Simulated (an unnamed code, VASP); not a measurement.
# BaNaLaWO6: VASP beside the unnamed code, part 2 of 2

One calculation is typed for both programs; each brings its own data sets. How far apart do they land? The cell is taken from a series of runs on this material, whose earlier steps may have relaxed, scaled, displaced or heated it; both programs get it as it stands.

VASP 6.6.1 and the unnamed code.

So far: The structure; VASP: G0W0 gap, PBE, DFT+U.

## Step 3: unnamed code: G0W0 gap, PBE, DFT+U

Level of this step: the unnamed code beside VASP: G0W0 on Kohn-Sham DFT, plane waves, PBE, DFT+U (unnamed code).

The unnamed code runs on its PAW soft_1 files.

The same cell, functional and mesh now go to the unnamed code, which takes its cutoff from its data sets.

input.yaml

```yaml
crystal:
  lattice:
    - [0.0, 4.32373871, 4.32373871]
    - [4.32373871, 0.0, 4.32373871]
    - [4.32373871, 4.32373871, 0.0]
  atoms:
    - { symbol: Na, position: [0.75, 0.75, 0.75] }
    - { symbol: Ba, position: [0.25, 0.25, 0.25] }
    - { symbol: La, position: [0.0, 0.0, 0.0] }
    - { symbol: W, position: [0.5, 0.5, 0.5] }
    - { symbol: O, position: [0.7244845028, 0.2755154972, 0.2755154972] }
    - { symbol: O, position: [0.2755154972, 0.7244845028, 0.7244845028] }
    - { symbol: O, position: [0.7244845028, 0.7244845028, 0.2755154972] }
    - { symbol: O, position: [0.2755154972, 0.2755154972, 0.7244845028] }
    - { symbol: O, position: [0.2755154972, 0.7244845028, 0.2755154972] }
    - { symbol: O, position: [0.7244845028, 0.2755154972, 0.7244845028] }
kpoints:
  mp_grid: { grid: [2, 2, 2] }
hamiltonian:
  xc: pbe
  hubbard:
    projectors: ortho-atomic
    sites: [{ species: La, l: f, u_eff: 5.0 }]
  pseudopotentials: { kind: paw, paw: { folder: soft_1 } }
scf:
  occupations: { method: fixed }
gw:
  n_empty_bands: 674
  ecut_chi: 150.0
  qp_bands: [v3, c3]
  qp_kpoints: band_edges
  screening: { model: contour_deformation }
```

Run with:

```
$ dft run input.yaml --threads 2 --pin off --max-ram 92160MiB --backend cuda --events-out ev --progress --plain --runs-dir out --devices 1 --max-vram 13GiB
```

Numbers of over 12 decimals in the logs are rounded to 6 here.

The program printed:

```text
GPUs: using 1 of 1 available (devices: 1).
Engine: dft, x86_64-unknown-linux-gnu
Pseudopotentials: kind: paw
Pseudopotential: Na, paw, valence charge 9, recommended cutoff 420 eV (normal), soft_1/Na.paw
Pseudopotential: Ba, paw, valence charge 10, recommended cutoff 420 eV (normal), soft_1/Ba.paw
Pseudopotential: La, paw, valence charge 11, recommended cutoff 420 eV (normal), soft_1/La.paw
Pseudopotential: W, paw, valence charge 14, recommended cutoff 420 eV (normal), soft_1/W.paw
Pseudopotential: O, paw, valence charge 6, recommended cutoff 420 eV (normal), soft_1/O.paw
Functional definition: PBE
  parameter kappa = 0.804
  parameter beta = 0.066725
  exchange = pbe_x(kappa = kappa, mu = beta*pi^2/3)
  correlation = pbe_c(beta = beta)
device memory: the entry about to start is reckoned to put 2.4 GiB on a device that reports 43.2 GiB free (of which the cap on the GPU budget leaves the run 13.0 GiB)
GPU FFT provider: cuFFT
GPU libraries: cuBLAS 13.8.2, cuFFT 12.4.0, cuSOLVER 12.3.4
Crystal: 10 atoms, lattice volume = 161.662 Å³
Basis set: ecut = 420 eV, 3143 PW (Γ)
Bands: 50, of which v1, the nominal top of the filled ones, is band 40 counted from 1 (39 counted from 0)
Symmetry: 24 space group operations
Space group: F-43m (ITA 216), of the structure as read, at distance tolerance 5.4e-5 Å
k-points: 3 of 8
Non-local potential: Na, projectors of the file, l = 0: 3, l = 1: 2, l = 2: 1
Non-local potential: Ba, projectors of the file, l = 0: 3, l = 1: 2, l = 2: 2, l = 3: 2
Non-local potential: La, projectors of the file, l = 0: 3, l = 1: 2, l = 2: 2, l = 3: 3
Non-local potential: W, projectors of the file, l = 0: 3, l = 1: 2, l = 2: 2, l = 3: 1
Non-local potential: O, projectors of the file, l = 0: 2, l = 1: 2, l = 2: 1
PAW form: soft (Blöchl's): semilocal exchange-correlation on the pseudo side does not see the compensation charge
PAW one-centre angular grid: Na, 110 points (default); XC on 64 Gauss nodes
PAW one-centre angular grid: Ba, 194 points (default); XC on 64 Gauss nodes
PAW one-centre angular grid: La, 590 points (default); XC on 64 Gauss nodes
PAW one-centre angular grid: W, 590 points (default); XC on 64 Gauss nodes
PAW one-centre angular grid: O, 110 points (default); XC on 64 Gauss nodes
Initial density: superposition of atomic densities (chi_scale 0.1, normalization cell, long waves of neutral atoms under a Hubbard term (reshape's long-wave potential 0.02 eV rms, cloud 2.81 Å wide))
Initial wavefunctions: pseudopotential atomic-orbital guess
GPU buffer pool allocated for 91125 grid points (all kernels)
GPU transforms: local potential and band sums: pruned to the plane-wave sphere, on 45×45×45
Functional: x = pbe(κ = 0.804, μ = 0.219515), c = pbe(β = 0.066725)
SCF iter   1: F=—  HF=-27494.801258 eV  |F-HF|=—  |Δ(HF+E_count)|=         —  Δρ=8.15e-2  dr2=3.08e1  ethr=3.10e-3  ⟨swp⟩=5.3  Hψ=496  notcnv=0  defer=9
preconditioner: auto → Resta (q_TF=auto, 2.426 Å⁻¹)  ε∞=5.1  [insulator: Δε(μ)=2.743 eV  Ē_g=11.172 eV  n_scr=50 (ndim 8)  ℏωp=22.6 eV  f_vac=0.000  ε∞_Penn≈5.1]
SCF iter   2: F=—  HF=-27487.721715 eV  |F-HF|=—  |Δ(HF+E_count)|=    7.08e0  Δρ=3.11e-2  dr2=2.65e0  ethr=3.10e-3  ⟨swp⟩=4.0  Hψ=387  notcnv=0  defer=20
SCF iter   3: F=—  HF=-27487.268913 eV  |F-HF|=—  |Δ(HF+E_count)|=   4.53e-1  Δρ=1.14e-2  dr2=2.66e-1  ethr=3.10e-3  ⟨swp⟩=3.3  Hψ=230  notcnv=0  defer=21
SCF iter   4: F=—  HF=-27487.271662 eV  |F-HF|=—  |Δ(HF+E_count)|=   2.75e-3  Δρ=4.82e-3  dr2=7.47e-2  ethr=3.32e-4  ⟨swp⟩=2.7  Hψ=282  notcnv=0  defer=21
SCF iter   5: F=—  HF=-27487.267625 eV  |F-HF|=—  |Δ(HF+E_count)|=   4.04e-3  Δρ=3.30e-3  dr2=1.87e-2  ethr=9.33e-5  ⟨swp⟩=3.3  Hψ=242  notcnv=0  defer=21
SCF iter   6: F=—  HF=-27487.265827 eV  |F-HF|=—  |Δ(HF+E_count)|=   1.80e-3  Δρ=9.64e-4  dr2=2.61e-3  ethr=2.34e-5  ⟨swp⟩=2.0  Hψ=237  notcnv=0  defer=21
SCF iter   7: F=—  HF=-27487.265970 eV  |F-HF|=—  |Δ(HF+E_count)|=   1.43e-4  Δρ=2.56e-4  dr2=4.08e-4  ethr=3.26e-6  ⟨swp⟩=2.0  Hψ=235  notcnv=0  defer=21
SCF iter   8: F=—  HF=-27487.265911 eV  |F-HF|=—  |Δ(HF+E_count)|=   5.89e-5  Δρ=5.91e-5  dr2=1.92e-5  ethr=5.10e-7  ⟨swp⟩=2.0  Hψ=232  notcnv=0  defer=21
SCF iter   9: F=—  HF=-27487.265904 eV  |F-HF|=—  |Δ(HF+E_count)|=   7.12e-6  Δρ=1.01e-5  dr2=3.07e-7  ethr=2.41e-8  ⟨swp⟩=2.0  Hψ=237  notcnv=0  defer=19
SCF iter  10: F=-27487.265904 eV  HF=-27487.265904 eV  |F-HF|=8.53e-9  |Δ(HF+E_count)|=   1.71e-7  Δρ=3.22e-6  dr2=1.31e-8  ethr=1.25e-10  ⟨swp⟩=17.0  Hψ=841  notcnv=0
SCF 1 converged in 10 iterations: F = -27487.265904 eV  dr2 = 1.31e-8
  greatest PAW one-centre occupation: 1.000 electrons in one spin orbital (limit 2), on the W atom at site 3 (counted from 0), in its partial waves of l = 0
device memory: the entry about to start is reckoned to put 3.0 GiB on a device that reports 43.3 GiB free (of which the cap on the GPU budget leaves the run 13.0 GiB)
NSCF: frozen V_eff on 3 k-points
the band table was solved once the SCF had ended and its energy, with any forces and stress, was formed, with the checks that follow a solve (477 applications of the Hamiltonian). They found nothing against the state; the energy, forces and stress were not computed again (output.eigenvalues in the input reference)
device memory: the entry about to start is reckoned to put 4.0 GiB on a device that reports 49.9 GiB free (of which the cap on the GPU budget leaves the run 13.0 GiB)
NSCF: frozen V_eff on 3 k-points
G₀W₀ screening: q 1/3
[... further progress lines ...]
device memory: the entry about to start is reckoned to put 1.1 GiB on a device that reports 37.6 GiB free (of which the cap on the GPU budget leaves the run 13.0 GiB)
NSCF: frozen V_eff on 1 k-points
device memory: the entry about to start is reckoned to put 1.1 GiB on a device that reports 36.1 GiB free (of which the cap on the GPU budget leaves the run 13.0 GiB)
NSCF: frozen V_eff on 1 k-points
SCF converged after 10 iterations
Free energy (F): -27487.265904 eV
Harris-Foulkes:  -27487.265904 eV  (|F-HF|=8.53e-9)
Internal energy: -27487.265904 eV  (E = F + TS)
E sigma→0 (E₀):  -27487.265904 eV
Fermi energy:    7.450596 eV
--- Per-component energies (eV) ---
  E_band       = -553.333640
  E_kinetic    = 1883.720371
  E_local      = -5601.338987  (includes V_loc(G=0)·N_el)
  E_nonlocal   = 744.743476
  E_hartree    = 2075.706253
  E_xc         = -1076.313946
  E_vxc        = -1100.912920  (∫ρ·V_xc dr)
  E_hubbard    = 0.654264  (on-site DFT+U / exact-exchange correction)
  E_vhub       = 0.636136  (the Hubbard potential's part of the band-sum identity)
  E_paw        = -20455.751995  (= ΣΔE_a)
  E_vpaw       = -631.595785  (= ΣTr[D̂ρ^β])
  E_aug_tail   = 0.004673  (compensation charges beyond the density's cutoff)
  E_ewald      = -5058.690013
  E_smearing   = -0.000000  (= −TS)
  E_closure    = -0.000000  (closes the sum)
  Σ components = -27487.265904   (vs F -27487.265904, Δ=0.00e0)
--- Band table (eV) ---
  k-point 0: bands = [... 36 lower, 6.9531, 7.4506, 7.4506, 7.4506, 10.0491, 10.0491, 10.0491, 11.4108, ... 6 higher]
  k-point 1: bands = [... 36 lower, 6.6655, 7.1257, 7.1257, 7.2053, 10.8274, 10.9898, 10.9898, 12.9313, ... 6 higher]
  k-point 2: bands = [... 36 lower, 6.8399, 6.9684, 6.9684, 7.4294, 9.8936, 11.4141, 11.4141, 13.2994, ... 6 higher]
Occupation matrices written to <dir>
--- G₀W₀: contour deformation, 7 samples at zero and on the imaginary axis and 1 off it, 8 q-points, 674 empty bands' worth ---
  eigenvalues of the whole cell's RPA ε∞ on this k-mesh (on a slab, of 1 + 4πα/V) = 4.9989, 4.9989, 4.9989; static W/v taken at q = 0 is 0.200045
  gw.qp_kpoints: band_edges: 3 of 3 stored k-points solved, in 1 pass; an edge of the gap read off the rows below is read off those points alone
    ik  band        ε_KS         Σx   Σc(E_QP)       V_xc       Z   E_QP_lin       E_QP  E_QP is
     0    38      7.4506   -25.6239     4.6047   -20.4654  0.7160     6.8905     6.8968  root
     0    39      7.4506   -25.6239     4.6047   -20.4654  0.7160     6.8905     6.8968  root
     0    40      7.4506   -25.6239     4.6047   -20.4654  0.7160     6.8905     6.8968  root
     0    41     10.0491   -12.4891    -4.3633   -17.4852  0.7826    10.6875    10.6819  root
     0    42     10.0491   -12.4891    -4.3633   -17.4852  0.7826    10.6875    10.6819  root
     0    43     10.0491   -12.4891    -4.3633   -17.4852  0.7826    10.6875    10.6819  root
     1    38      7.1257   -24.9800     4.5727   -19.7858  0.7161     6.4960     6.5043  root
     1    39      7.1257   -24.9800     4.5727   -19.7858  0.7161     6.4960     6.5043  root
     1    40      7.2053   -25.2187     4.6374   -19.9689  0.7144     6.5848     6.5929  root
     1    41     10.8274   -14.1150    -4.5985   -19.4378  0.7679    11.5600    11.5516  root
     1    42     10.9898   -14.8906    -4.5421   -20.1968  0.7611    11.7633    11.7538  root
     1    43     10.9898   -14.8906    -4.5421   -20.1968  0.7611    11.7633    11.7538  root
     2    38      6.9684   -26.4188     4.4489   -21.3256  0.7324     6.3159     6.3241  root
     2    39      6.9684   -26.4188     4.4489   -21.3256  0.7324     6.3159     6.3241  root
     2    40      7.4294   -25.5506     4.5957   -20.3957  0.7162     6.8639     6.8703  root
     2    41      9.8936   -12.1635    -4.5070   -17.2933  0.7859    10.5218    10.5164  root
     2    42     11.4141   -16.5418    -4.5996   -22.0261  0.7469    12.3131    12.2988  root
     2    43     11.4141   -16.5418    -4.5996   -22.0261  0.7469    12.3131    12.2988  root
```

Wall time 15 s (1 × NVIDIA H100 80GB HBM3 (shared by up to 6 runs) with 2 threads of AMD EPYC 7R13 (Zen 3), shared host); peak memory 1.5 GiB.

The column dr2 measures how far the density is from self-consistency, as an energy; F and HF (Harris–Foulkes) agree once it is small.

## Step 4: Side by side

Known differences besides the potentials themselves: U acts on the PAW sphere in VASP and on atomic orbitals in the unnamed code, so only states and trends compare; fixed occupations in the unnamed code, narrow Gaussian smearing in VASP; the cutoff is 420 eV in the unnamed code and 440 eV in VASP; the unnamed code integrates over frequency by contour deformation, VASP on a grid of NOMEGA points; the unnamed code's G0W0 levels solve the quasiparticle equation, VASP's are linearised. Total energies have different zeros and are not compared.

Both answers:

| quantity | unnamed code | VASP | difference |
| --- | --- | --- | --- |
| G0W0 gap on the mesh (eV) | 3.62 | 3.78 | -0.16 |
| Kohn-Sham gap under it (eV) | 2.44 | 2.45 | -0.01 |

## Step 5: Results

| Item | Value |
| --- | --- |
| difference in G0W0 gap on the mesh (G0W0 gap, PBE, DFT+U) | -0.16 eV |

In words: The difference in G0W0 gap on the mesh is -0.16 eV (G0W0 gap, PBE, DFT+U). Part of the difference in the G0W0 gap can come from VASP's linearised levels. How closely two codes agree says nothing of how well the functional describes the real material.

## Correction: the frequency grid was too coarse

The main run discussed here is shown in an earlier part, not in this one.

VASP gave no warning about it, but the frequency grid of VASP's G0W0 run is coarse. The input set NOMEGA = 64 and nothing else about the grid, which reaches 245 eV with a spacing of 0.99 eV near 10 eV. Unless CSHIFT is set, fewer frequencies also mean a wider broadening of the response, and a wide broadening shifts the quasiparticle levels.

The rerun takes more frequencies, sets the end of the grid's dense part (OMEGAMAX), and fixes CSHIFT so that grid and broadening can be tested one at a time. After a fresh ground state and empty bands, the GW step runs with these changes:

```diff
-NOMEGA = 64
+NOMEGA = 384
+MAXMEM = 1400
+OMEGAMAX = 30
+CSHIFT = 0.2
```

MAXMEM only caps each rank's memory. Started by `mpirun -np 21 vasp_std`, it gives these band edges in OUTCAR:

```text
 k-point   1 :       0.0000    0.0000    0.0000
  band No.  KS-energies  QP-energies   sigma(KS)   V_xc(KS)     V^pw_x(r,r')   Z            occupation Imag(sigma)
    ...
     40       3.7677       3.2609     -20.1221     -19.4109     -24.5472       0.7127       2.0000       0.0454
    ...
 k-point   3 :       0.5000    0.5000    0.0000
  band No.  KS-energies  QP-energies   sigma(KS)   V_xc(KS)     V^pw_x(r,r')   Z            occupation Imag(sigma)
    ...
     41       6.2183       6.8765     -13.1215     -13.9648      -8.8166       0.7805       0.0000      -0.0519
```

The series that tests it:

| run | NOMEGA | OMEGAMAX (eV) | CSHIFT (eV) | spacing near 10 eV (eV) | gap (eV) |
| --- | --- | --- | --- | --- | --- |
| first run | 64 | default | default | 0.99 | 3.783 |
| the same again | 64 | default | default | 0.99 | 3.782 |
| test | 192 | 30 | 0.4 | 0.30 | 3.633 |
| test | 192 | 30 | 0.2 | 0.30 | 3.621 |
| rerun | 384 | 30 | 0.2 | 0.15 | 3.616 |

Doubling the grid from 192 to 384 points moves the gap by 5 meV. Halving the broadening from 0.4 to 0.2 eV moves it by 12 meV. So the frequency integration is now good to about 0.02 eV. The first run was on 1 × NVIDIA H100 80GB HBM3 (shared with other runs) with 1 MPI rank × 3 threads of AMD EPYC 7R13 (Zen 3), shared host. The new runs used another build of VASP 6.6.1, on 21 MPI ranks of AMD EPYC (Zen 3) in a virtual machine, shared host.

The quasiparticle gap on this mesh is 3.62 eV, not 3.78 eV: the first grid put it 0.17 eV (5 %) too high. The GW correction to the starting gap is +1.17 eV in place of +1.33 eV. Any other number that rests on VASP's first quasiparticle levels is still that of the coarse grid. The reruns keep the bands, response cutoff and k mesh of the first, so they say nothing about convergence in those.

Beside the unnamed code, whose run is unchanged:

| quantity (eV) | unnamed code | VASP, first | VASP, rerun | difference, first | difference, rerun |
| --- | --- | --- | --- | --- | --- |
| G0W0 gap | 3.62 | 3.78 | 3.62 | -0.16 | 0.00 |

The two programs' G0W0 gaps were 0.16 eV apart, and now agree to 0.01 eV. Most of the first difference came from VASP's frequency grid.

[Lines on the potential files, build, host, timing and source positions are cut from VASP's logs without a mark.]

[Logs are printed without paths, hosts, clocks, repeated set-up lines and the standing remarks that a program may print on its own settings, such as how far it seeks lower states.]

[Hosts, paths, dates, database ids (printed as entryN), source tags and the programs' standing remarks are cut or masked in the printed files.]
